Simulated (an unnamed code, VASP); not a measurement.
# Cross-check of TiO2 between VASP and the unnamed code, part 3 of 3

One calculation is typed for both programs; each brings its own data sets. How far apart do they land? The cell is taken from a series of runs on this material, whose earlier steps may have relaxed, scaled, displaced or heated it; both programs get it as it stands.

VASP 6.6.1 and the unnamed code.

So far: The starting structure; the unnamed code: zone-centre phonons, PBE, pair 1; VASP: zone-centre phonons, PBE, pair 1; Side by side.

## Step 5: VASP: zone-centre phonons, PBE, pair 2

Level of this step: PBE, no spin polarisation; plane waves and PAW (Ti_sv, O) (VASP).

Second derivatives magnify differences that forces hide, and they need a tight electronic threshold.

INCAR reads:

```
SYSTEM = TiO2
PREC = Accurate
ENCUT = 600
EDIFF = 1E-08
NELM = 120
ISMEAR = 0
SIGMA = 0.01
LREAL = .FALSE.
ALGO = Normal
GGA = PE
NBANDS = 18
LASPH = .TRUE.
LORBIT = 11
LWAVE = .FALSE.
LCHARG = .FALSE.
ISIF = 2
IBRION = 8
GGA_COMPAT = .FALSE.
EFERMI = MIDGAP
NELMDL = -8
KPAR = 2
```

POSCAR reads:

```
TiO2
1.0
    2.8816503617      0.0000000000      0.0000000000
   -1.4408251808      2.5954057148      0.0000000000
    0.0000000000      0.0000000000     28.7000000000
Ti O
1 2
Direct
    0.3318187424      0.6636374847      0.3484320557
    0.6674239622      0.3348479244      0.3874579246
    0.6674239622      0.3348479244      0.3094061868
```

KPOINTS reads:

```
Automatic mesh
0
Gamma
12 12 1
0 0 0
```

Potentials, in the order of the species: Ti_sv and O (PBE family, release 64).

Launch:

```bash
mpirun -np 2 vasp_std
```

Numbers of over 12 decimals in the logs are rounded to 6 here.

The log of the run:

```text
[... set-up lines as in an earlier step ...]
 entering main loop
       N       E                     dE             d eps       ncg     rms          rms(c)
DAV:   1     0.233784886887E+03    0.23378E+03   -0.12363E+04  1892   0.118E+03
DAV:   2     0.511579362603E+01   -0.22867E+03   -0.22082E+03  2100   0.297E+02
DAV:   3    -0.320967695592E+02   -0.37213E+02   -0.37042E+02  2402   0.123E+02
DAV:   4    -0.335370142988E+02   -0.14402E+01   -0.14375E+01  2210   0.239E+01
[...]
DAV:  30    -0.250929561357E+02   -0.47562E-07   -0.18998E-09  1020   0.375E-04    0.302E-05
DAV:  31    -0.250929561547E+02   -0.19048E-07   -0.15251E-10  1084   0.168E-04    0.332E-05
DAV:  32    -0.250929561619E+02   -0.71800E-08    0.97107E-11  1012   0.114E-04
   1 F= -.25092956E+02 E0= -.25092956E+02  d E =0.000000E+00
 Linear response reoptimize wavefunctions to high precision
DAV:   1    -0.250929561636E+02   -0.17167E-08    0.19283E-10  1022   0.510E-05
DAV:   2    -0.250929561637E+02   -0.45475E-10    0.21727E-10   968   0.218E-05
 Linear response DOF=           6
 Linear response progress:
[...]
RMM:  16    -0.358461107072E+00    0.29102E-07    0.40762E-08  3644   0.174E-04    0.116E-05
RMM:  17    -0.358461076146E+00    0.30927E-07    0.15226E-08  3829   0.104E-04    0.376E-06
RMM:  18    -0.358461080779E+00   -0.46335E-08    0.56047E-09  3882   0.602E-05    0.118E-06
 first order change of Fermi-energy  -0.47999E+00
 force on displaced ion       2 direction 2 :   0.000   0.680   0.817
 Linear response progress:
  Degree of freedom:   6/  6
       N       E                     dE             d eps       ncg     rms          rms(c)
RMM:   1    -0.422128811919E+00   -0.42213E+00    0.12395E-01  3326   0.377E+00
RMM:   2    -0.405419193222E+00    0.16710E-01   -0.15680E-02  3018   0.898E-01    0.263E-01
RMM:   3    -0.406355911407E+00   -0.93672E-03   -0.21133E-03  3059   0.291E-01    0.155E-01
RMM:   4    -0.407049550854E+00   -0.69364E-03   -0.13924E-03  2910   0.263E-01    0.139E-01
[...]
RMM:  20    -0.407246936620E+00    0.16876E-06   -0.19679E-08  3437   0.110E-04    0.627E-06
RMM:  21    -0.407246878312E+00    0.58309E-07   -0.99598E-08  3760   0.605E-05    0.457E-06
RMM:  22    -0.407246871305E+00    0.70063E-08   -0.55862E-08  3468   0.435E-05    0.439E-06
 first order change of Fermi-energy  -0.22180E+01
 force on displaced ion       2 direction 3 :   0.000   0.870 -20.645
 Linear response finished
```

Parts of OUTCAR (step 5):

```text
  Total       -1.1132891     -2.7257611      0.0596577     -0.0000000      0.0000000      0.0000000
  in kB       -8.3097912    -20.3455731      0.4452957     -0.0000000      0.0000000      0.0000000
  external PRESSURE =      -9.4033562 kB  Pullay stress =       0.0000000 kB

 POSITION                                       TOTAL-FORCE (eV/Angst)
 -----------------------------------------------------------------------------------
      0.00000      1.72241     10.00000         0.000000      0.019395      0.000000
      1.44083      0.86907     11.12004        -0.000000     -0.009697      0.062697
      1.44083      0.86907      8.87996        -0.000000     -0.009697     -0.062697
 -----------------------------------------------------------------------------------
    total drift:                                0.000000     -0.000004      0.000011

[... 1 part as in an earlier step ...]

[... 1 further part left out ...]
```

## Step 6: unnamed code: zone-centre phonons, PBE, pair 2

The same cell, functional and mesh now go to the unnamed code, which takes its cutoff from its data sets.

The cell is taken from a series of runs on this material, whose earlier steps may have relaxed, scaled, displaced or heated it; both programs get it as it stands.

input.yaml reads:

```yaml
crystal:
  lattice:
    - [2.8816503617, 0.0, 0.0]
    - [-1.4408251808, 2.5954057148, 0.0]
    - [0.0, 0.0, 28.7]
  atoms:
    - { symbol: Ti, position: [0.3318187424, 0.6636374847, 0.3484320557] }
    - { symbol: O, position: [0.6674239622, 0.3348479244, 0.3874579246] }
    - { symbol: O, position: [0.6674239622, 0.3348479244, 0.3094061868] }
  periodic: [true, true, false]
kpoints:
  mp_grid: { grid: [12, 12, 1] }
hamiltonian:
  xc: pbe
  pseudopotentials: { kind: paw, paw: { folder: soft_1 } }
scf:
  occupations: { method: fixed }
output:
  eigenvalues: true
phonons:
  method: dfpt
```

Launch:

```bash
dft run input.yaml --threads 4 --pin off --max-ram 16384MiB --backend cpu --events-out ev --progress --plain --runs-dir out
```

The log of the run:

```text
[...]
Crystal: 3 atoms, lattice volume = 214.649 Å³
Basis set: ecut = 420 eV, 4127 PW (Γ), exchange–correlation on 40×40×384 points (8 copies of the dense FFT grid, shifted against one another)
Bands: 16, of which v1, the nominal top of the filled ones, is band 12 counted from 1 (11 counted from 0)
Symmetry: 4 space group operations
[...]
k-point 2: bands = [... 8 lower, -10.9592, -10.5271, -10.3822, -8.4274, -6.1207, -4.6875, -4.4127, -4.2805]
  k-point 42: bands = [... 8 lower, -11.4586, -10.7010, -10.5192, -8.5348, -7.3377, -5.1166, -4.1543, -4.1349]
[...]
ASR residual: 1.603e-4 → 0.000e0 eV/Å²; symmetrization residual: 4.440e-6 eV/Å²
[...]
ASR residual per site (eV/Å²): 8.32e-5 1.60e-4 4.77e-5
  Γ frequencies (cm⁻¹): -339.21 -331.21 0.00 0.00 0.00 367.23 378.44 570.39 713.04
[...]
[key lines of the parts left out:]
SCF converged after 16 iterations
Free energy (F): -3636.910636 eV
Fermi energy:    -8.356945 eV
```

Elapsed: 69 s, on 4 threads of Arm Neoverse N1, shared host; peak memory 0.86 GiB.

## Step 7: Differences

The two programs side by side:

| quantity | unnamed code | VASP | difference |
| --- | --- | --- | --- |
| optical mode 1 (imaginary, printed as negative) (cm⁻¹) | -339.2 | -338.1 | -1.2 |
| optical mode 2 (imaginary, printed as negative) (cm⁻¹) | -331.2 | -328.8 | -2.4 |
| optical mode 3 (cm⁻¹) | 367.2 | 373.2 | -1.61 % |
| optical mode 4 (cm⁻¹) | 378.4 | 384.5 | -1.58 % |
| optical mode 5 (cm⁻¹) | 570.4 | 569.6 | +0.15 % |
| optical mode 6 (cm⁻¹) | 713.0 | 713.2 | -0.02 % |

Modes are paired by rising frequency, not by their patterns, so a pair may set unlike modes beside each other; they are those without the splitting of longitudinal modes. Where the cell holds vacuum, a pressure given here is an average over it and none of the material.

## Step 8: unnamed code: zone-centre phonons, PBE, pair 3

Second derivatives magnify differences that forces hide, and they need a tight electronic threshold.

The cell is taken from a series of runs on this material, whose earlier steps may have relaxed, scaled, displaced or heated it; both programs get it as it stands.

input.yaml, the sections that differ from step 6:

```yaml
crystal:
  lattice:
    - [3.0257328797, 0.0, 0.0]
    - [-1.5128664398, 2.495582418, 0.0]
    - [0.0, 0.0, 28.7]
  atoms:
    - { symbol: Ti, position: [0.334694852, 0.6693897041, 0.3484320557] }
    - { symbol: O, position: [0.6659859073, 0.3319718146, 0.3874121301] }
    - { symbol: O, position: [0.6659859073, 0.3319718146, 0.3094519813] }
  periodic: [true, true, false]
# kpoints, hamiltonian, scf, output, phonons: as in step 6
```

The log of the run:

```text
[...]
Crystal: 3 atoms, lattice volume = 216.713 Å³
Basis set: ecut = 420 eV, 4195 PW (Γ), exchange–correlation on 48×48×384 points (8 copies of the dense FFT grid, shifted against one another)
Bands: 16, of which v1, the nominal top of the filled ones, is band 12 counted from 1 (11 counted from 0)
Symmetry: 4 space group operations
[...]
k-point 2: bands = [... 8 lower, -11.2542, -10.5339, -10.4257, -8.3630, -6.1502, -4.6291, -4.5248, -4.2358]
  k-point 42: bands = [... 8 lower, -11.4270, -10.7531, -10.2622, -8.5888, -7.2371, -5.3833, -4.1591, -4.1233]
[...]
ASR residual: 6.994e-5 → 0.000e0 eV/Å²; symmetrization residual: 3.720e-6 eV/Å²
[...]
ASR residual per site (eV/Å²): 6.64e-5 6.99e-5 6.88e-5
  Γ frequencies (cm⁻¹): -349.83 -336.12 0.00 0.00 0.00 355.51 372.54 562.64 711.85
[...]
[key lines of the parts left out:]
SCF converged after 16 iterations
Free energy (F): -3636.881719 eV
Fermi energy:    -8.331992 eV
```

Run time: 76 s. Hardware: 4 threads of Arm Neoverse N1, shared host; peak memory 0.92 GiB.

## Step 9: VASP: zone-centre phonons, PBE, pair 3

The same cell, functional and mesh now go to VASP, with its own data sets.

INCAR is that of step 5.

POSCAR reads:

```
TiO2
1.0
    3.0257328797      0.0000000000      0.0000000000
   -1.5128664398      2.4955824180      0.0000000000
    0.0000000000      0.0000000000     28.7000000000
Ti O
1 2
Direct
    0.3346948520      0.6693897041      0.3484320557
    0.6659859073      0.3319718146      0.3874121301
    0.6659859073      0.3319718146      0.3094519813
```

KPOINTS is that of step 5.

Launch:

```bash
mpirun -np 2 vasp_std
```

The log of the run:

```text
[... set-up lines as in an earlier step ...]
 entering main loop
       N       E                     dE             d eps       ncg     rms          rms(c)
DAV:   1     0.238458996522E+03    0.23846E+03   -0.12323E+04  1892   0.118E+03
DAV:   2     0.566006377789E+01   -0.23280E+03   -0.22546E+03  2140   0.299E+02
DAV:   3    -0.321529259727E+02   -0.37813E+02   -0.37655E+02  2364   0.124E+02
DAV:   4    -0.335948015224E+02   -0.14419E+01   -0.14391E+01  2214   0.236E+01
[...]
DAV:  30    -0.250658782571E+02   -0.17633E-06   -0.33937E-09  1386   0.420E-04    0.759E-05
DAV:  31    -0.250658782757E+02   -0.18602E-07   -0.31065E-10  1026   0.173E-04    0.239E-05
DAV:  32    -0.250658782830E+02   -0.73237E-08    0.98034E-11  1010   0.875E-05
   1 F= -.25065878E+02 E0= -.25065878E+02  d E =0.000000E+00
 Linear response reoptimize wavefunctions to high precision
DAV:   1    -0.250658782859E+02   -0.29368E-08    0.18836E-10  1054   0.421E-05
DAV:   2    -0.250658782860E+02   -0.18190E-10    0.20140E-10   990   0.206E-05
 Linear response DOF=           6
 Linear response progress:
[...]
RMM:  16    -0.357985873012E+00    0.38992E-07   -0.17861E-07  3811   0.202E-04    0.825E-06
RMM:  17    -0.357985861526E+00    0.11486E-07    0.79626E-08  3883   0.118E-04    0.325E-06
RMM:  18    -0.357985862996E+00   -0.14700E-08   -0.36344E-08  3834   0.688E-05    0.367E-06
 first order change of Fermi-energy   0.27571E+00
 force on displaced ion       2 direction 2 :   0.000   0.974  -1.050
 Linear response progress:
  Degree of freedom:   6/  6
       N       E                     dE             d eps       ncg     rms          rms(c)
RMM:   1    -0.421185447408E+00   -0.42119E+00    0.12710E-01  3338   0.375E+00
RMM:   2    -0.404905099327E+00    0.16280E-01   -0.15709E-02  3028   0.891E-01    0.259E-01
RMM:   3    -0.405841385081E+00   -0.93629E-03   -0.20857E-03  3062   0.290E-01    0.154E-01
RMM:   4    -0.406510423520E+00   -0.66904E-03   -0.13599E-03  2916   0.261E-01    0.138E-01
[...]
RMM:  21    -0.406725850654E+00    0.28335E-07    0.26750E-07  3476   0.555E-05    0.170E-06
RMM:  22    -0.406725834169E+00    0.16485E-07    0.73214E-08  3898   0.306E-05    0.220E-06
RMM:  23    -0.406725829597E+00    0.45723E-08    0.86854E-08  3324   0.249E-05    0.142E-06
 first order change of Fermi-energy  -0.21942E+01
 force on displaced ion       2 direction 3 :  -0.000  -0.986 -20.419
 Linear response finished
```

From OUTCAR (step 9):

```text
  Total       -3.2870798     -1.5105824      0.0551975     -0.0000000      0.0000000      0.0000000
  in kB      -24.3016875    -11.1678765      0.4080803     -0.0000000      0.0000000      0.0000000
  external PRESSURE =     -11.6871612 kB  Pullay stress =       0.0000000 kB

 POSITION                                       TOTAL-FORCE (eV/Angst)
 -----------------------------------------------------------------------------------
     -0.00000      1.67052     10.00000        -0.000000     -0.023754     -0.000000
      1.51287      0.82846     11.11873         0.000000      0.011877      0.060778
      1.51287      0.82846      8.88127         0.000000      0.011877     -0.060778
 -----------------------------------------------------------------------------------
    total drift:                                0.000001     -0.000386     -0.000017

[... 1 part as in an earlier step ...]

[... 1 further part left out ...]
```

## Step 10: Comparison

Compared:

| quantity | unnamed code | VASP | difference |
| --- | --- | --- | --- |
| optical mode 1 (imaginary, printed as negative) (cm⁻¹) | -349.8 | -348.2 | -1.6 |
| optical mode 2 (imaginary, printed as negative) (cm⁻¹) | -336.1 | -334.0 | -2.1 |
| optical mode 3 (cm⁻¹) | 355.5 | 361.5 | -1.67 % |
| optical mode 4 (cm⁻¹) | 372.5 | 379.1 | -1.73 % |
| optical mode 5 (cm⁻¹) | 562.6 | 561.8 | +0.14 % |
| optical mode 6 (cm⁻¹) | 711.9 | 712.0 | -0.02 % |

Modes are paired by rising frequency, not by their patterns, so a pair may set unlike modes beside each other; they are those without the splitting of longitudinal modes. Where the cell holds vacuum, a pressure given here is an average over it and none of the material.

## Step 11: What came out

```json
{
  "r.m.s. difference of the optical zone-centre modes, each program's sorted by frequency (zone-centre phonons, PBE, pair 1)": "3.8 cm⁻¹",
  "difference in optical mode 4 (zone-centre phonons, PBE, pair 1)": "-1.6 %",
  "r.m.s. difference of the optical zone-centre modes, each program's sorted by frequency (zone-centre phonons, PBE, pair 2)": "3.7 cm⁻¹",
  "difference in optical mode 3 (zone-centre phonons, PBE, pair 2)": "-1.6 %",
  "r.m.s. difference of the optical zone-centre modes, each program's sorted by frequency (zone-centre phonons, PBE, pair 3)": "3.8 cm⁻¹",
  "difference in optical mode 4 (zone-centre phonons, PBE, pair 3)": "-1.7 %"
}
```

The r.m.s. difference of the optical zone-centre modes, each program's sorted by frequency is 3.8 cm⁻¹ (zone-centre phonons, PBE, pair 1). Among the rows given in per cent, the largest difference of the zone-centre phonons, PBE, pair 1 pair is in optical mode 4, -1.6 %. Among the rows given in per cent, the largest difference of the zone-centre phonons, PBE, pair 2 pair is in optical mode 3, -1.6 %. Among the rows given in per cent, the largest difference of the zone-centre phonons, PBE, pair 3 pair is in optical mode 4, -1.7 %. How closely two codes agree says nothing of how well the functional describes the real material.

[Lines on the potential files, build, host, timing and source positions are cut from VASP's logs without a mark.]

[Logs are printed without paths, hosts, clocks, repeated set-up lines and the standing remarks that a program may print on its own settings, such as how far it seeks lower states.]

[Hosts, paths, dates, database ids (printed as entryN), source tags and the programs' standing remarks are cut or masked in the printed files.]

[VASP runs that did not converge can be left out without a line of their own.]
